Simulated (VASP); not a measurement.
# NaF (Fm-3m) in VASP: further runs, part 2 of 2

VASP 6.6.1. The steps go on from the part before.

### 4 Relaxation of cell and atoms, PBE

This run uses another cell than the first one, of 9.16 Å³/atom, 0.756 times its volume.

The input, INCAR:

```
SYSTEM = NaF
  PREC = Accurate
  ENCUT = 600
  EDIFF = 1E-6
  ISMEAR = -1
  SIGMA = 0.02
  LREAL = .False.
  LASPH = .True.
  NELM = 60
  ALGO = Normal
  ISIF = 3
  LWAVE = .False.
  LCHARG = .False.
  GGA = PE
  IBRION = 2
  NSW = 80
  EDIFFG = -0.005
```

The input, KPOINTS:

```
Automatic mesh
0
Gamma
  10 10 10
  0 0 0
```

The input, POSCAR:

```
NaF
1.0
    0.0000000000      2.0923850000      2.0923850000
    2.0923850000      0.0000000000      2.0923850000
    2.0923850000      2.0923850000      0.0000000000
Na F
1 1
Direct
    0.0000000000      0.0000000000      0.0000000000
    0.5000000000      0.5000000000      0.5000000000
```

Started as:

```bash
> cat potpaw_PBE.64/Na_pv/POTCAR potpaw_PBE.64/F/POTCAR > POTCAR
> mpirun -np 1 vasp_std > vasp.out
```

It took 19 s on 1 thread of Intel Xeon 6975P-C (Granite Rapids), shared host; peak memory 0.13 GiB.

Results (log left out):

```
Free energy                            : -8.5524 eV
Relaxed volume                         : 12.81 Å³/atom
Relaxed cell                           : a = 3.309 Å, b = 3.309 Å, c = 3.309 Å, α = 60.00°, β = 60.00°, γ = 60.00°
Space group after relaxing (to 0.05 Å) : Fm-3m (No. 225)
Energy gained by relaxing              : 299.5 meV/atom
Ionic steps                            : 4
Pressure after relaxing                : 0.1 GPa
Band gap on the k mesh                 : 6.15 eV, direct
```

The path:
```tsv
step	energy change (eV)	largest force (eV/Å)	pressure (GPa)	volume (Å³)
1	0.0000	0.0000	35.18	18.32
2	-0.5845	0.0000	3.43	24.19
3	-0.5887	0.0000	-2.55	26.84
4	-0.5989	0.0000	0.06	25.62
```

Final structure:
```
CELL_PARAMETERS angstrom
0.00000 2.33974 2.33974
2.33974 0.00000 2.33974
2.33974 2.33974 0.00000
ATOMIC_POSITIONS crystal
Na 0.00000 0.00000 0.00000
F 0.50000 0.50000 0.50000
```

Levels at points of the mesh, in eV from the valence-band top:
```csv
k point,band 4,band 5,band 6,band 7,band 8,band 9,band 10,band 11
"(0.00, 0.00, 0.00)",-19.03,0.00,0.00,0.00,6.15,18.77,18.77,18.77
"(0.50, 0.00, 0.00)",-18.25,-1.53,-0.24,-0.24,10.60,12.22,19.79,19.79
"(0.50, 0.50, 0.00)",-18.89,-1.23,-0.39,-0.39,12.92,13.21,13.32,19.39
```

Caveat: the volume moved by over 15 % at a fixed basis, so the end points are rough.

### 5 Relaxation of cell and atoms, r2SCAN

This run uses another cell than the first one, of 12.98 Å³/atom, 1.071 times its volume.

The input, POSCAR:

```
NaF
1.0
    0.0000000000      2.3502977262      2.3502977262
    2.3502977262      0.0000000000      2.3502977262
    2.3502977262      2.3502977262      0.0000000000
Na F
1 1
Direct
    0.0000000000      0.0000000000      0.0000000000
    0.5000000000      0.5000000000      0.5000000000
```

The input, INCAR.step1:

```
SYSTEM = NaF
ALGO = Normal
EDIFF = 1E-4
ENCUT = 600
GGA = PE
ISMEAR = -1
LASPH = .TRUE.
LCHARG = .FALSE.
LREAL = .FALSE.
LWAVE = .TRUE.
NELM = 100
PREC = Accurate
SIGMA = 0.02
```

The input, INCAR.step2:

```
SYSTEM = NaF
ALGO = Normal
EDIFF = 1E-7
EDIFFG = -0.005
ENCUT = 600
IBRION = 2
ISIF = 3
ISMEAR = -1
ISTART = 1
LASPH = .TRUE.
LCHARG = .FALSE.
LMIXTAU = .TRUE.
LREAL = .FALSE.
LWAVE = .FALSE.
METAGGA = R2SCAN
NELM = 100
NSW = 80
PREC = Accurate
SIGMA = 0.02
```

The input, KPOINTS:

```
k-points
0
G
  8 8 8
  0 0 0
```

Started as:

```bash
> cat potpaw_PBE.64/Na_pv/POTCAR potpaw_PBE.64/F/POTCAR > POTCAR
> cp INCAR.step1 INCAR
> mpirun -np 1 vasp_std > vasp.out
> cp INCAR.step2 INCAR
> mpirun -np 1 vasp_std > vasp.out
```

Wall time 2.3 min (1 thread of Intel Xeon 6975P-C (Granite Rapids), shared host); peak memory 0.15 GiB.

It converged, with:

| Quantity | Value |
| --- | --- |
| Free energy | -12.6120 eV |
| Relaxed volume | 11.94 Å³/atom |
| Relaxed cell | a = 3.232 Å, b = 3.232 Å, c = 3.232 Å, α = 60.00°, β = 60.00°, γ = 60.00° |
| Space group after relaxing (to 0.05 Å) | Fm-3m (No. 225) |
| Energy gained by relaxing | 14.3 meV/atom |
| Ionic steps | 4 |
| Pressure after relaxing | 0.0 GPa |
| Band gap on the k mesh | 7.41 eV, direct |

The path:
| step | energy change (eV) | largest force (eV/Å) | pressure (GPa) | volume (Å³) |
| --- | --- | --- | --- | --- |
| 1 | 0.0000 | 0.0000 | -3.81 | 25.97 |
| 2 | -0.0219 | 0.0000 | -2.01 | 24.82 |
| 3 | -0.0278 | 0.0000 | -0.67 | 24.18 |
| 4 | -0.0287 | 0.0000 | 0.04 | 23.87 |

Final structure:
```xyz
2
Lattice="0.0000 2.2853 2.2853 2.2853 0.0000 2.2853 2.2853 2.2853 0.0000" Properties=species:S:1:pos:R:3 pbc="T T T"
Na    4.5706    2.2853    2.2853
F     2.2853    2.2853    2.2853
```

Levels at points of the mesh, in eV from the valence-band top:
| k point | band 3 | band 4 | band 5 | band 6 | band 7 | band 8 | band 9 | band 10 | band 11 |
| --- | --- | --- | --- | --- | --- | --- | --- | --- | --- |
| (0.00, 0.00, 0.00) | -19.37 | -19.37 | 0.00 | 0.00 | 0.00 | 7.41 | 20.09 | 20.09 | 20.09 |
| (0.50, 0.00, 0.00) | -19.38 | -18.84 | -1.64 | -0.29 | -0.29 | 11.90 | 13.78 | 21.88 | 21.88 |
| (0.50, 0.50, 0.00) | -19.43 | -19.43 | -1.32 | -0.42 | -0.42 | 14.07 | 14.43 | 15.27 | 21.67 |

Caveat: the PAW data sets were made with another functional, which shifts forces and pressure a little. r2SCAN opens gaps a little over a GGA but as a rule still falls short of measured ones.

### 6 Relaxation of cell and atoms, PBE

This run uses another cell than the first one, of 9.16 Å³/atom, 0.756 times its volume.

INCAR, as its differences from that of step 4:

```diff
@@ -3,3 +3,3 @@
   ENCUT = 600
-  EDIFF = 1E-6
+  EDIFF = 1E-7
   ISMEAR = -1
@@ -8,3 +8,3 @@
   LASPH = .True.
-  NELM = 60
+  NELM = 120
   ALGO = Normal
@@ -17 +17,3 @@
   EDIFFG = -0.005
+  GGA_COMPAT = .False.
+  NELMIN = 4
```

The input, KPOINTS:

```
Automatic mesh
0
Gamma
  10 10 10
  0 0 0
```

The input, POSCAR:

```
NaF
1.0
    0.0000000000      2.0923850000      2.0923850000
    2.0923850000      0.0000000000      2.0923850000
    2.0923850000      2.0923850000      0.0000000000
Na F
1 1
Direct
    0.0000000000      0.0000000000      0.0000000000
    0.5000000000      0.5000000000      0.5000000000
```

Potentials or basis: VASP PAW PBE potentials, release 64 (Na_sv, F).

Started as:

```bash
> cat potpaw_PBE.64/Na_sv/POTCAR potpaw_PBE.64/F/POTCAR > POTCAR
> mpirun -np 1 vasp_std > vasp.out
```

Run time: 17 s. Hardware: 1 thread of Intel Xeon 6975P-C (Granite Rapids), shared host; peak memory 0.13 GiB.

The run converged, but its numbers aren't listed here, since they failed a check.

Caveat: the cutoff lies under the usual one of these potentials, which adds a basis-set error.

### 7 Summary

```tsv
task	level	cell	k mesh	cutoff (eV)	smearing	gap on the mesh (eV)	pressure (GPa)	relaxed volume (Å³/atom)
single point	r2SCAN	a = 3.249 Å, angles 60.0°, 2 atoms	8 × 8 × 8	520	fermi-dirac 0.02 eV	7.32	-0.8	-
single point	r2SCAN	a = 3.249 Å, angles 60.0°, 2 atoms	10 × 10 × 10	520	gaussian 0.01 eV	7.32	-0.9	-
relaxation of cell and atoms	PBE	relaxed from a = 2.959 Å, angles 60.0°, 2 atoms	10 × 10 × 10	600	fermi-dirac 0.02 eV	6.15	0.1	12.81
relaxation of cell and atoms	r2SCAN	relaxed from a = 3.324 Å, angles 60.0°, 2 atoms	8 × 8 × 8	600	fermi-dirac 0.02 eV	7.41	0.0	11.94
```

Alike in all rows: potentials or basis VASP PAW PBE potentials, release 64 (Na_pv, F); no spin polarisation.

Caveats: the PAW data sets were made with another functional, which shifts forces and pressure a little (some runs); the volume moved by over 15 % at a fixed basis, so the end points are rough (some runs).

Total energies depend on the potentials used, so only differences within one code and one set of settings carry meaning.

A second look at the settings:

A setting needs another look in one of the VASP runs behind these results (NaF, PBE, 10×10×10 mesh, Na_sv). ENCUT = 600 eV lies below the default cutoff (ENMAX) of the Na_sv potential. An incomplete basis shows most in the stress, where it acts as a false pressure (Pulay stress), and so also in a relaxed cell. The usual choice for stresses is about 1.3 times the largest ENMAX.

The run was repeated with this line in the INCAR, all else as before:

```
ENCUT = 840
```

|  | first run | second run |
| --- | --- | --- |
| relaxed volume per atom (Å³) | 9.78 | 12.43 |
| relaxed length of the first cell vector (Å) | 3.025 | 3.276 |
| gap on the k mesh (eV) | 7.84 | 6.31 |

With the change the relaxed volume per atom grows by 2.65 Å³ (27 %) and the gap falls by 1.53 eV. As far as this setting goes, the second run's values are the better ones. But the second run ends far from its input cell, whose plane waves it kept, so it should be relaxed again from there. The other settings and the input cell are as before, and weren't tested.

Both runs used VASP 6.6.1, the later one in a build with local bug fixes that don't change this comparison. The second took 34 s on one core of an Intel Xeon 6975P-C, on a shared host.
